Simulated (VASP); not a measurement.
# Quasiparticle energies of HfS2 in VASP, part 4 of 4

Aim: the quasiparticle gap of HfS2, and what it costs to get it. The cell is of the CdI2 type, one of the forms listed for this formula. The start joins lattice constants measured in a paper with the fractional positions of a database entry.

VASP 6.6.1, plane waves and PAW; the level of theory is named at each step.

So far, quasiparticle gap on the mesh (eV): step 4 (evGW0) 2.39. Also gap on the k-mesh (eV): step 3 (empty bands, functional PBE) 0.997; step 5 (orbitals for another starting point, PBE) 0.997; step 6 (another starting point, HSE06) 1.82.

### Step 8. G0W0

This step: G0W0 on HSE06; plane waves and PAW (Hf_sv_GW, S_GW) (VASP 6.6.1).

G0W0 keeps orbitals and screening fixed and shifts each of the lowest NBANDSGW levels once.

The input, INCAR:

```
SYSTEM = HfS2
PREC = Accurate
ENCUT = 330
ISMEAR = 0
SIGMA = 0.01
LREAL = .FALSE.
LHFCALC = .TRUE.
AEXX = 0.25
GGA = PE
HFSCREEN = 0.2
LASPH = .TRUE.
NBANDS = 432
PRECFOCK = Fast
ALGO = EVGW0
NELMGW = 1
ENCUTGW = 200
NOMEGA = 48
NBANDSGW = 24
LWAVE = .FALSE.
LCHARG = .FALSE.
```

The input, POSCAR:

```
HfS2
1.0
    3.6350000000      0.0000000000      0.0000000000
   -1.8175000000      3.1480020000      0.0000000000
    0.0000000000      0.0000000000      5.8500000000
Hf S
1 2
Direct
    0.0000000000      0.0000000000      0.0000000000
    0.6666666700      0.3333333300      0.7531927089
    0.3333333300      0.6666666700      0.2468072911
```

The input, KPOINTS:

```
Automatic mesh
0
Gamma
6 6 4
0 0 0
```

The projector-augmented-wave data sets are Hf_sv_GW and S_GW (PBE family, release 64).

The WAVECAR or CHGCAR of an earlier step is read.

The run is started by

```bash
mpirun -np 8 vasp_std
```

The log of the run:

```text
[banner, memory and clock lines left out]
running    8 mpi-ranks, on    1 nodes
 distrk:  each k-point on    8 cores,    1 groups
 distr:  one band on    1 cores,    8 groups

 POSCAR found type information on POSCAR HfS
 POSCAR found :  2 types and       3 ions
 [... a notice as in an earlier step ...]

 [... a notice as in an earlier step ...]

 LDA part: xc-table for (Slater+PW92), standard interpolation
 found WAVECAR, reading the header
 POSCAR, INCAR and KPOINTS ok, starting setup
 FFT: planning ... GRIDC
 FFT: planning ... GRID_SOFT
 FFT: planning ... GRID
 reading WAVECAR
 the WAVECAR file was read successfully
 initial charge from wavefunction
 available memory per node:     32.94 GB, setting MAXMEM to     33734

 The Fermi energy was updated, please check that it is located mid-gap
 values below the HOMO (VB) or above the LUMO (CB) will cause erroneous energies
 E-fermi :   5.0467

 calculate exact exchange contribution
 the WAVEDER file was read successfully
 [... a notice as in an earlier step ...]

energies w=
    0.000    0.000    0.980    0.000    1.955    0.000    2.923    0.000
    3.880    0.000    4.823    0.000    5.751    0.000    6.662    0.000
    7.556    0.000    8.433    0.000    9.296    0.000   10.143    0.000
   10.979    0.000   11.805    0.000   12.623    0.000   13.437    0.000
   14.250    0.000   15.064    0.000   15.883    0.000   16.712    0.000
   17.554    0.000   18.414    0.000   19.297    0.000   20.208    0.000
   21.155    0.000   22.143    0.000   23.182    0.000   24.282    0.000
   25.454    0.000   26.711    0.000   28.072    0.000   29.556    0.000
   31.190    0.000   33.004    0.000   35.042    0.000   37.355    0.000
   40.015    0.000   43.116    0.000   46.788    0.000   51.218    0.000
   56.676    0.000   63.576    0.000   72.579    0.000   84.817    0.000
  102.388    0.000  129.686    0.000  177.706    0.000  283.940    0.000
 responsefunction array rank=     448
 LDA part: xc-table for (Slater+PW92), standard interpolation

 min. memory requirement per mpi rank    542.4 MB, per node   4339.5 MB

 allocating   6 responsefunctions rank=   448
 shmem allocating  48 responsefunctions rank=   448
 response function shared by NCSHMEM nodes    1
 Doing            6  frequencies on each core in blocks of           48
NQ=   1    0.0000    0.0000    0.0000,
|.........|.........|.........|.........|.........|.........|.........|.........
 performed       1949000 updates of chi_q(r,r)
 total number of BLAS operations       2685.59 Gflops
NQ=   2    0.1667    0.0000    0.0000,
|.........|.........|.........|.........|.........|.........|.........|.........
 performed       5764000 updates of chi_q(r,r)
 total number of BLAS operations       8147.11 Gflops
NQ=   3    0.3333    0.0000    0.0000,
|.........|.........|.........|.........|.........|.........|.........|.........
 performed       9579000 updates of chi_q(r,r)
 total number of BLAS operations      13817.16 Gflops
NQ=   4    0.5000    0.0000    0.0000,
|.........|.........|.........|.........|.........|.........|.........|.........
 performed      12295000 updates of chi_q(r,r)
 total number of BLAS operations      17797.99 Gflops
NQ=   5    0.1667    0.1667    0.0000,
|.........|.........|.........|.........|.........|.........|.........|.........
 performed      16110000 updates of chi_q(r,r)
 total number of BLAS operations      23285.37 Gflops
NQ=   6    0.3333    0.1667    0.0000,
|.........|.........|.........|.........|.........|.........|.........|.........
 performed      20547000 updates of chi_q(r,r)
 total number of BLAS operations      30002.86 Gflops
NQ=   7    0.3333    0.3333    0.0000,
|.........|.........|.........|.........|.........|.........|.........|.........
 performed      22910000 updates of chi_q(r,r)
 total number of BLAS operations      33630.87 Gflops
NQ=   8    0.0000    0.0000    0.2500,
|.........|.........|.........|.........|.........|.........|.........|.........
 performed      25273000 updates of chi_q(r,r)
 total number of BLAS operations      37176.51 Gflops
NQ=   9    0.1667    0.0000    0.2500,
|.........|.........|.........|.........|.........|.........|.........|.........
 performed      29088000 updates of chi_q(r,r)
 total number of BLAS operations      42794.07 Gflops
NQ=  10    0.0000    0.1667    0.2500,
|.........|.........|.........|.........|.........|.........|.........|.........
 performed      32861000 updates of chi_q(r,r)
 total number of BLAS operations      48350.57 Gflops
NQ=  11    0.3333    0.0000    0.2500,
|.........|.........|.........|.........|.........|.........|.........|.........
 performed      36676000 updates of chi_q(r,r)
 total number of BLAS operations      54020.62 Gflops
NQ=  12    0.0000    0.3333    0.2500,
|.........|.........|.........|.........|.........|.........|.........|.........
 performed      40449000 updates of chi_q(r,r)
 total number of BLAS operations      59629.05 Gflops
NQ=  13    0.5000    0.0000    0.2500,
|.........|.........|.........|.........|.........|.........|.........|.........
 performed      44264000 updates of chi_q(r,r)
 total number of BLAS operations      65484.78 Gflops
NQ=  14    0.1667    0.1667    0.2500,
|.........|.........|.........|.........|.........|.........|.........|.........
 performed      48701000 updates of chi_q(r,r)
 total number of BLAS operations      72079.30 Gflops
NQ=  15    0.3333    0.1667    0.2500,
|.........|.........|.........|.........|.........|.........|.........|.........
 performed      53138000 updates of chi_q(r,r)
 total number of BLAS operations      78521.70 Gflops
NQ=  16   -0.1667    0.5000    0.2500,
|.........|.........|.........|.........|.........|.........|.........|.........
 performed      57575000 updates of chi_q(r,r)
 total number of BLAS operations      84964.10 Gflops
NQ=  17    0.3333    0.3333    0.2500,
|.........|.........|.........|.........|.........|.........|.........|.........
 performed      60187000 updates of chi_q(r,r)
 total number of BLAS operations      88757.30 Gflops
NQ=  18    0.0000    0.0000    0.5000,
|.........|.........|.........|.........|.........|.........|.........|.........
 performed      62136000 updates of chi_q(r,r)
 total number of BLAS operations      91859.09 Gflops
NQ=  19    0.1667    0.0000    0.5000,
|.........|.........|.........|.........|.........|.........|.........|.........
 performed      65951000 updates of chi_q(r,r)
 total number of BLAS operations      97661.46 Gflops
NQ=  20    0.3333    0.0000    0.5000,
|.........|.........|.........|.........|.........|.........|.........|.........
 performed      69766000 updates of chi_q(r,r)
 total number of BLAS operations     103305.24 Gflops
NQ=  21    0.5000    0.0000    0.5000,
|.........|.........|.........|.........|.........|.........|.........|.........
 performed      72482000 updates of chi_q(r,r)
 total number of BLAS operations     107360.82 Gflops
NQ=  22    0.1667    0.1667    0.5000,
|.........|.........|.........|.........|.........|.........|.........|.........
 performed      76297000 updates of chi_q(r,r)
 total number of BLAS operations     112952.22 Gflops
NQ=  23    0.3333    0.1667    0.5000,
|.........|.........|.........|.........|.........|.........|.........|.........
 performed      80734000 updates of chi_q(r,r)
 total number of BLAS operations     119516.18 Gflops
NQ=  24    0.3333    0.3333    0.5000,
|.........|.........|.........|.........|.........|.........|.........|.........
 performed      83097000 updates of chi_q(r,r)
 total number of BLAS operations     123244.26 Gflops
 resolving degeneracies of screened two electron integrals

 calculate QP shifts <psi_nk| G(iteration)W_0 |psi_nk>: iteration 1
 entering main loop
```

It took 18 min on 8 MPI ranks of AMD EPYC 9R45, shared host; peak memory 5.1 GiB.

Parts of OUTCAR (step 8):

```text
   NELECT =      24.0000    total number of electrons

 E-fermi :   5.0467

 QP shifts <psi_nk| G(iteration)W_0 |psi_nk>: iteration 1
 for sc-GW calculations column KS-energies equals QP-energies in previous step
 and V_xc(KS)=  KS-energies - (<T + V_ion + V_H > + <T+V_H+V_ion>^1  + <V_x>^1)
 k-point   1 :       0.0000    0.0000    0.0000
  band No.  KS-energies  QP-energies   sigma(KS)   V_xc(KS)     V^pw_x(r,r')   Z            occupation Imag(sigma)
    ...
      9       0.9790       0.6351     -14.5270     -14.0827     -16.6008       0.7741       2.0000       0.3616
     10       3.9756       3.5064     -14.8600     -14.2655     -16.0825       0.7892       2.0000       0.2160
     11       3.9756       3.5064     -14.8600     -14.2655     -16.0825       0.7892       2.0000       0.2160
     12       4.1372       3.6706     -14.6505     -14.0569     -15.9053       0.7860       2.0000       0.2262
     13       6.9674       7.2142     -11.9180     -12.2281      -7.5024       0.7958       0.0000      -0.3012
     14       6.9674       7.2142     -11.9180     -12.2281      -7.5024       0.7958       0.0000      -0.3012
     15       7.6535       7.7908     -11.5933     -11.7669      -7.0578       0.7911       0.0000      -0.3382
     16      10.4721      10.7738     -12.6649     -13.0454      -8.3739       0.7932       0.0000      -0.3197
    ...

 k-point   2 :       0.1667    0.0000    0.0000
  band No.  KS-energies  QP-energies   sigma(KS)   V_xc(KS)     V^pw_x(r,r')   Z            occupation Imag(sigma)
    ...
      9       1.1394       0.7854     -14.5889     -14.1322     -16.6457       0.7750       2.0000       0.3537
     10       2.2735       1.8009     -14.1044     -13.5020     -15.6824       0.7846       2.0000       0.2810
     11       3.3369       2.8906     -14.5272     -13.9615     -15.8098       0.7890       2.0000       0.2302
     12       4.0081       3.5566     -14.6411     -14.0655     -15.9653       0.7843       2.0000       0.2324
     13       6.8163       7.0059     -11.6390     -11.8767      -7.4103       0.7979       0.0000      -0.2859
     14       7.7593       7.9721     -12.2024     -12.4712      -7.6000       0.7915       0.0000      -0.3384
     15       8.1288       8.3029     -11.8225     -12.0425      -7.2291       0.7913       0.0000      -0.3530
     16      10.0908      10.3230     -11.7706     -12.0600      -7.4764       0.8024       0.0000      -0.3057
    ...

[... 8 parts as in an earlier step ...]

[... 8 further parts left out ...]
```

This step gave:

- quasiparticle gap on the mesh: 2.464 eV
- smallest direct quasiparticle gap on the mesh: 3.408 eV
- gap of the starting orbitals on the mesh: 1.819 eV

GW takes the gap from 1.819 to 2.464 eV. That is +283 meV against the one-shot pass on PBE. Spin-orbit coupling is left out. The value holds for 432 bands, ENCUTGW = 200 eV and this mesh, and isn't shown to be converged in them. VASP warns that the automatic setting of its frequency mesh failed and advises more k points, so the value is in doubt.

### Step 9. Summary

This step: GW series: evGW0 on PBE, G0W0 on HSE06; plane waves and PAW (VASP 6.6.1).

No new run; the numbers come from the runs before.

Cost is wall time times ranks on a shared host, with the step that makes the empty bands. GW runs:

```tsv
level	bands	ENCUTGW (eV)	NOMEGA	k mesh	starting gap (eV)	quasiparticle gap (eV)	direct gap (eV)	cost (core minutes)
evGW0 on PBE	432	200	48	6x6x4	0.9974	2.391	3.322	549.9
G0W0 on HSE06	432	200	48	6x6x4	1.819	2.464	3.408	329.4
```

### Step 10. Summary of results

```json
{
  "evGW0 on PBE, 432 bands, ENCUTGW 200 eV, NOMEGA 48, mesh 6×6×4": "0.997 → 2.391 eV",
  "G0W0 on HSE06, 432 bands, ENCUTGW 200 eV, NOMEGA 48, mesh 6×6×4": "1.819 → 2.464 eV"
}
```

In words: evGW0 gives a quasiparticle gap of 2.391 eV on the mesh, 1.39 eV over the PBE gap on the same mesh. On mesh and path the starting valence top lies at Γ, or a path point next to it and level with it, and the conduction bottom at (0.5, 0, 0.5), so the starting gap is indirect. At the starting level the gap on the GW mesh lies within 20 meV of that on the path. Over the final values of the levels run here the gap spans 2.39 to 2.46 eV. In evGW0 the first pass, which is the one-shot result, gives 2.180 eV and pass 4 gives 2.391 eV; the last pass changed the gap by +5 meV, so the loop is converged. One-shot gaps: 2.180 eV from PBE and 2.464 eV from HSE06. The starting gaps span 0.82 eV and the one-shot gaps 0.28 eV. Bands, response cutoff and mesh weren't tested for convergence. Spin-orbit coupling is left out; with Hf in the cell it can split or shift band edges, by an amount that depends on which atoms form them and isn't tested here. At HSE06 the same positions carry forces of up to 0.26 eV/Å. VASP warned that the automatic setting of its frequency mesh failed, and advised more k points, in all GW runs. Those values are in doubt. Not tabulated here, as repeats of values shown or as unfit to read for their mesh, reference level or band range: eps2 curves (empty bands); eps1 curves and static values (empty bands); gaps (empty bands).

Computed beside measured:

| quantity | measured | PBE | evGW0 on PBE | HSE06 | G0W0 on HSE06 |
| --- | --- | --- | --- | --- | --- |
| band gap (least gap) (eV) | 1.96 | 0.99 (-0.97 eV) | 2.39 (+0.43 eV) | 1.82 (-0.14 eV) | 2.46 (+0.50 eV) |

Cost of the run behind each value, in core time: PBE 77 s, evGW0 on PBE 9.1 h, HSE06 50 min, G0W0 on HSE06 2.4 h.

Measured values from pmc:9565717 (2022).

How well it matches: The band gap is off by +0.43 eV at evGW0 on PBE. Of the levels listed, nearest comes HSE06 (-0.14 eV). Spin-orbit coupling, left out here, can change the gap with such heavy elements. Zero-point and thermal motion shift the measured gap. No cell relaxation is part of this session.

### Correction: the frequency grid was too coarse

The main run discussed here is shown in an earlier part, not in this one.

Before these numbers are used, one warning in the log of the run of evGW0 on PBE for HfS2 with 432 bands and a gap of 2.391 eV needs an answer:

```text
 -----------------------------------------------------------------------------
|                                                                             |
|           W    W    AA    RRRRR   N    N  II  N    N   GGGG   !!!           |
|           W    W   A  A   R    R  NN   N  II  NN   N  G    G  !!!           |
|           W    W  A    A  R    R  N N  N  II  N N  N  G       !!!           |
|           W WW W  AAAAAA  RRRRR   N  N N  II  N  N N  G  GGG   !            |
|           WW  WW  A    A  R   R   N   NN  II  N   NN  G    G                |
|           W    W  A    A  R    R  N    N  II  N    N   GGGG   !!!           |
|                                                                             |
|     Automatic setting of frequency mesh for GW failed. Frequency mesh       |
|     properly not suitable for determining QP energies. Consider             |
|     increasing number of kpoints.                                           |
|                                                                             |
 -----------------------------------------------------------------------------
```

With NOMEGA = 48 and the range left to VASP, the grid reaches 355 eV, and near 10 eV its points lie 0.79 eV apart. Its first step, 0.93 eV, is too large beside a starting gap of 1.00 eV. The warning suggests more k points, but the grid itself can be refined on the same mesh. A coarse grid also brings a wide broadening, because the default CSHIFT goes as OMEGAMAX/NOMEGA, and that shifts the quasiparticle levels.

The rerun takes more frequencies, sets the end of the grid's dense part (OMEGAMAX), and fixes CSHIFT so that grid and broadening can be tested one at a time. After a fresh ground state and empty bands, the GW step runs with these changes:

```diff
-NOMEGA = 48
+NOMEGA = 384
+MAXMEM = 1400
+OMEGAMAX = 30
+CSHIFT = 0.2
```

MAXMEM only caps each rank's memory. The series that tests it:

| run | NOMEGA | OMEGAMAX (eV) | CSHIFT (eV) | spacing near 10 eV (eV) | grid warning | gap (eV) | wall time |
| --- | --- | --- | --- | --- | --- | --- | --- |
| first run | 48 | default | default | 0.79 | yes | 2.391 | 69 min |
| the same again | 48 | default | default | 0.79 | yes | 2.390 | 50 min |
| test | 192 | 30 | 0.4 | 0.31 | no | 2.175 | 64 min |
| test | 192 | 30 | 0.2 | 0.31 | no | 2.149 | 63 min |
| rerun | 384 | 30 | 0.2 | 0.15 | no | 2.146 | 88 min |

Doubling the grid from 192 to 384 points moves the gap by 3 meV, and the warning is gone. Halving the broadening from 0.4 to 0.2 eV moves it by 26 meV. The rerun is thus converged in the frequency integration to about 0.03 eV. The first run was on 8 MPI ranks of AMD EPYC 9R45 (Zen 5), shared host. The new runs used another build of VASP 6.6.1, on 27 MPI ranks of AMD EPYC (Zen 3) in a virtual machine, shared host.

Both GW runs, repeated in this way:

| run | first gap (eV) | rerun (eV) | change (eV) | direct gap (eV) | NOMEGA | last doubling (eV) | wall time, on various hosts |
| --- | --- | --- | --- | --- | --- | --- | --- |
| evGW0 on PBE | 2.391 | 2.146 | -0.245 | 3.322 → 3.059 | 48 → 384 | -0.003 | 69 min (8 ranks) → 88 min (27 ranks) |
| G0W0 on HSE06 (step 8) | 2.464 | 2.298 | -0.166 | 3.408 → 3.233 | 48 → 384 | 0.000 | 18 min (8 ranks) → 28 min (16 ranks) |

The coarse grids put every gap too high, by 0.17 to 0.24 eV. The reruns' values replace them. The error isn't the same in every run: differences between these gaps change by up to 0.08 eV, so comparisons between the runs should be read from the reruns too. Anything else that rests on VASP's first quasiparticle levels still carries the first grid's error. Convergence in the bands, the response cutoff and the k mesh is a separate matter, which this test doesn't settle.

[Lines on the potential files, build, host, timing and source positions are cut from VASP's logs without a mark.]

[Logs are printed without paths, hosts, clocks, repeated set-up lines and the standing remarks that a program may print on its own settings, such as how far it seeks lower states.]

[Hosts, paths, dates, database ids (printed as entryN), source tags and the programs' standing remarks are cut or masked in the printed files.]

[Pressures printed for these runs are not shown converged in the cutoff: they can be off by several GPa and have the wrong sign.]

[In band tables of VASP the shares of atoms and orbitals are scaled to a sum of 1 inside the atoms' spheres.]
